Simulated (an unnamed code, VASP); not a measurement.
# AlN: VASP beside the unnamed code, part 2 of 2

Aim: how closely do two programs agree when they are given the same cell, functional and k mesh? The cell is taken from a series of VASP runs on this material, whose earlier steps may have relaxed, scaled or displaced it; both programs get it as it stands. Valence electrons are named where the data sets of a main pair hold unlike numbers.

VASP 6.6.1 and the unnamed code.

So far: Set-up; VASP: relaxation of cell and atoms, r2SCAN; the unnamed code: relaxation of cell and atoms, r2SCAN.

### Step 4. Differences

Known differences besides the potentials themselves: VASP keeps PBE cores, the unnamed code makes them for the functional; both relaxations stop at a tolerance, which leaves soft axes loose, and VASP keeps its plane-wave basis; the cutoff is 500 eV in the unnamed code and 520 eV in VASP; the unnamed code adds a Pulay correction to the stress that steers its cell, VASP none. Total energies have different zeros and are not compared.

Compared:

| quantity | unnamed code | VASP | difference |
| --- | --- | --- | --- |
| volume (Å³) | 41.61 | 41.54 | +0.17 % |
| edge a after relaxation, in the typed setting (Å) | 3.107 | 3.105 | +0.05 % |
| edge c after relaxation, in the typed setting (Å) | 4.979 | 4.975 | +0.07 % |

The walks stopped with 0.00 GPa left in the unnamed code and -0.03 GPa in VASP; each walk ends within a tolerance, so the volume difference is uncertain by about these residues over the bulk modulus, most in soft cells.

### Step 5. VASP: elastic constants, r2SCAN

Elastic constants are differences of stresses under small strains, so they test the stress and the mesh.

INCAR reads:

```
SYSTEM = AlN
PREC = Accurate
ENCUT = 800
EDIFF = 1E-07
NELM = 100
ISMEAR = 0
SIGMA = 0.03
LREAL = .FALSE.
ALGO = Normal
METAGGA = R2SCAN
LASPH = .TRUE.
NBANDS = 14
LORBIT = 11
LWAVE = .FALSE.
LCHARG = .FALSE.
KPAR = 8
IBRION = 6
NFREE = 2
POTIM = 0.015
ISIF = 3
NSW = 1
```

POSCAR reads:

```
AlN
1.0
    3.1205151201      0.0000000000      0.0000000000
   -1.5602575600      2.7024453669      0.0000000000
    0.0000000000      0.0000000000      4.9999879933
Al N
2 2
Direct
    0.6666666667      0.3333333333      0.5016761644
    0.3333333333      0.6666666667      0.0016761644
    0.6666666667      0.3333333333      0.8833238356
    0.3333333333      0.6666666667      0.3833238356
```

KPOINTS reads:

```
Automatic mesh
0
Gamma
8 8 4
0 0 0
```

The projector-augmented-wave data sets are Al and N (PBE family, release 64).

Started as:

```
$ mpirun -np 8 vasp_std
```

Numbers of over 12 decimals in the logs are rounded to 6 here.

What it wrote:

```text
[banner, memory and clock lines left out]
running    8 mpi-ranks, on    1 nodes
[...]
[... a notice as in an earlier step ...]

 [... a notice as in an earlier step ...]

 LDA part: xc-table for (None), standard interpolation
 POSCAR, INCAR and KPOINTS ok, starting setup
[...]
entering main loop
       N       E                     dE             d eps       ncg     rms          rms(c)
DAV:   1     0.592916251318E+02    0.59292E+02   -0.99458E+03   840   0.150E+03
DAV:   2    -0.410880272326E+02   -0.10038E+03   -0.90405E+02  1180   0.296E+02
DAV:   3    -0.470132597543E+02   -0.59252E+01   -0.58894E+01  1170   0.706E+01
DAV:   4    -0.470775039777E+02   -0.64244E-01   -0.64229E-01   954   0.933E+00
[...]
DAV:  15    -0.384452753495E+02    0.13038E-06   -0.20458E-08   750   0.167E-03    0.423E-04
DAV:  16    -0.384452752462E+02    0.10326E-06   -0.17224E-09   618   0.550E-04    0.269E-04
DAV:  17    -0.384452752460E+02    0.25807E-09   -0.13130E-09   624   0.410E-04
   1 F= -.38445275E+02 E0= -.38445275E+02  d E =-.549622E-13
[... from here on, the cycles between the ionic steps are left out ...]
  12 F= -.38441271E+02 E0= -.38441271E+02  d E =-.281360E-12
  13 F= -.38441271E+02 E0= -.38441271E+02  d E =-.878427E-12
  14 F= -.38443494E+02 E0= -.38443494E+02  d E =-.128290E-12
  15 F= -.38443494E+02 E0= -.38443494E+02  d E =-.155806E-12
  16 F= -.38442928E+02 E0= -.38442928E+02  d E =-.596110E-17
  17 F= -.38442719E+02 E0= -.38442719E+02  d E =-.261058E-24
  18 F= -.38443482E+02 E0= -.38443482E+02  d E =-.183236E-11
  19 F= -.38443482E+02 E0= -.38443482E+02  d E =-.430315E-12
  20 F= -.38442960E+02 E0= -.38442960E+02  d E =-.348288E-25
  21 F= -.38443042E+02 E0= -.38443042E+02  d E =-.175271E-17
 Finite differences progress:
  Degree of freedom:  10/ 10
  Displacement:        2/  2
  Total:              20/ 20
```

Hardware: 8 MPI ranks of Intel Xeon 6975P-C (Granite Rapids), shared host.

From OUTCAR (step 5):

```text
  Total       -0.8804128     -0.8804128     -0.5699915     -0.0000000      0.0000000     -0.0000000
  in kB      -33.4537469    -33.4537469    -21.6584220     -0.0000000      0.0000000     -0.0000000
  external PRESSURE =     -29.5219719 kB  Pullay stress =       0.0000000 kB

 POSITION                                       TOTAL-FORCE (eV/Angst)
 -----------------------------------------------------------------------------------
      1.56026      0.90082      2.50837        -0.000000      0.000000     -0.086507
     -0.00000      1.80163      0.00838         0.000000     -0.000000     -0.094584
      1.56026      0.90082      4.40161        -0.000000     -0.000000      0.301496
     -0.00000      1.80163      1.91661         0.000000     -0.000000     -0.120404
 -----------------------------------------------------------------------------------
    total drift:                                0.000000     -0.000000      0.014036

  FREE ENERGIE OF THE ION-ELECTRON SYSTEM (eV)
  ---------------------------------------------------
  free  energy   TOTEN  =       -38.4430417773 eV

  energy  without entropy=      -38.4430417773  energy(sigma->0) =      -38.44304178

[... 1 part as in an earlier step ...]

[... 2 further parts left out ...]
[key lines of the parts left out:]
E-fermi :   5.9375
```

The last energy, forces, stress and levels in OUTCAR belong to the last displaced cell, not to the cell of POSCAR.

Levels, forces or a CONTCAR printed for this step are those of its last displaced cell, not of the structure at rest.

### Step 6. The unnamed code: elastic constants, r2SCAN

The same cell, functional, mesh and smearing now go to the unnamed code, which takes its cutoff from its data sets.

The cell is taken from a series of VASP runs on this material, whose earlier steps may have relaxed, scaled or displaced it; both programs get it as it stands.

input.yaml reads:

```yaml
crystal:
  lattice:
    - [3.1205151201, 0.0, 0.0]
    - [-1.56025756, 2.7024453669, 0.0]
    - [0.0, 0.0, 4.9999879933]
  atoms:
    - { symbol: Al, position: [0.6666666667, 0.3333333333, 0.5016761644] }
    - { symbol: Al, position: [0.3333333333, 0.6666666667, 0.0016761644] }
    - { symbol: "N", position: [0.6666666667, 0.3333333333, 0.8833238356] }
    - { symbol: "N", position: [0.3333333333, 0.6666666667, 0.3833238356] }
hamiltonian:
  xc: r2scan
  pseudopotentials: { kind: paw }
kpoints:
  mp_grid: { grid: [8, 8, 4] }
scf:
  occupations: { method: gaussian, width: 0.03 }
elastic:
  mode: relaxed_ion
  stencil: two_point
output:
  forces: true
  stress: true
```

Started as:

```
$ dft run input.yaml --threads 4 --pin off --max-ram 9216MiB --backend cpu --events-out ev --progress --plain --runs-dir out
```

What it wrote:

```text
[...]
Crystal: 4 atoms, lattice volume = 42.165 Å³
Basis set: ecut = 500 eV, 1087 PW (Γ), exchange–correlation on 96×96×160 points (64 copies of the dense FFT grid, shifted against one another)
Bands: 12, of which v1, the nominal top of the filled ones, is band 8 counted from 1 (7 counted from 0)
Symmetry: 12 space group operations
[...]
k-points: 30 of 256 (time reversal used)
[...]
2.000e-3       3.2740       -1856.9641084       2    3693   1087   relax 3 steps, max|allowed force component| 1.66e-6 eV/Å
[...]
δ    σ_23 (GPa)             F (eV)   n_scf  n_hpsi   n_pw
    -2.000e-3      -0.2450       -1856.9655744       2    9671   1087   relax 3 steps, max|allowed force component| 1.09e-5 eV/Å
     2.000e-3       0.2450       -1856.9655744       2   10017   1087   relax 4 steps, max|allowed force component| 1.59e-6 eV/Å
[key lines of the parts left out:]
SCF converged after 2 iterations
Free energy (F): -1856.965640 eV
Fermi energy:    9.169561 eV
P = ⅓ Tr σ = -2.7082 GPa (-27.082 kbar)
```

Elapsed: 45 s, on 4 threads of Arm Neoverse V1, shared host; peak memory 0.48 GiB; 2.9 min of CPU time.

### Step 7. Differences

What differs besides the data sets and the points named for the pairs above, as far as they apply: the cutoff is 500 eV in the unnamed code and 800 eV in VASP; VASP takes each elastic constant from one size of strain, the unnamed code from those that its log lists. Total energies have different zeros and are not compared.

The two programs side by side:

| quantity | unnamed code | VASP | difference |
| --- | --- | --- | --- |
| C11 (GPa) | 396.3 | 402.2 | -1.45 % |
| C22 (GPa) | 396.3 | 402.2 | -1.45 % |
| C33 (GPa) | 374.5 | 379.8 | -1.39 % |
| C12 (GPa) | 127.2 | 130.7 | -2.69 % |
| C13 (GPa) | 95.3 | 98.5 | -3.19 % |
| C23 (GPa) | 95.3 | 98.5 | -3.19 % |
| C44 (GPa) | 122.5 | 123.5 | -0.79 % |
| C55 (GPa) | 122.5 | 123.5 | -0.79 % |
| C66 (GPa) | 134.6 | 135.7 | -0.85 % |

### Step 8. Results

```json
{
 "difference in volume (relaxation of cell and atoms, r2SCAN)": "0.17 %",
 "difference in C13 (elastic constants, r2SCAN)": "-3.2 %"
}
```

**Reading.** The difference in C13 is -3.2 % (elastic constants, r2SCAN), within the 5 % picked in this series as the mark of a large difference. How closely two codes agree says nothing of how well the functional describes the real material.

### Correction: elastic constants of a cell under stress

The cell of VASP's elastic run in step 5 isn't at equilibrium: it stands at a pressure of -3.0 GPa. IBRION = 6 differentiates the stress times the volume, which gives the slope of stress against strain only at zero stress. Otherwise the constants that change the volume, C11 to C33, come out too low in a compressed cell and too high in a stretched one, each by about the size of the stress along its axis, and VASP doesn't warn of it.

The slopes can be measured directly. The cell is stretched and compressed by 1 % along x, y and z, the atoms are relaxed in each of the six cells, and the stresses are differenced. Six more cells at 0.5 % test the step. Changes to INCAR:

```diff
-IBRION = 6
+IBRION = 2
-NFREE = 2
-POTIM = 0.015
-ISIF = 3
+ISIF = 2
-NSW = 1
+NSW = 40
+EDIFFG = -0.002
```

The first run was on 8 MPI ranks of Intel Xeon 6975P-C (Granite Rapids), shared host. The new runs used another build of VASP 6.6.1, on 8 MPI ranks of AMD EPYC (Zen 4) in a virtual machine, shared host. In GPa, with Cij and Cji averaged:

| constant | first run | from ±1 % | from ±0.5 % | unnamed code |
| --- | --- | --- | --- | --- |
| C11 | 402.2 | 398.8 | 399.2 | 396.3 |
| C12 | 130.7 | 127.2 | 125.8 | 127.2 |
| C13 | 98.5 | 95.0 | 95.4 | 95.5 |
| C33 | 379.8 | 376.0 | 376.7 | 374.5 |
| mean of the nine (Voigt bulk modulus) | 204.4 | 200.9 | 200.9 | 200.4 |

Halving the strain moves no constant by more than 1.4 GPa. On average the direct constants lie 3.5 GPa below the first ones, where the pressure alone would put them 3.0 GPa below. The unnamed code's mean less VASP's goes from -4.0 to -0.5 GPa. The shear constants weren't repeated. Relaxing the cell to zero stress before an elastic run avoids the question.

[Lines on the potential files, build, host, timing and source positions are cut from VASP's logs without a mark.]

[Logs are printed without paths, hosts, clocks, repeated set-up lines and the standing remarks that a program may print on its own settings, such as how far it seeks lower states.]

[Hosts, paths, dates, database ids (printed as entryN), source tags and the programs' standing remarks are cut or masked in the printed files.]

[VASP runs that did not converge can be left out without a line of their own.]
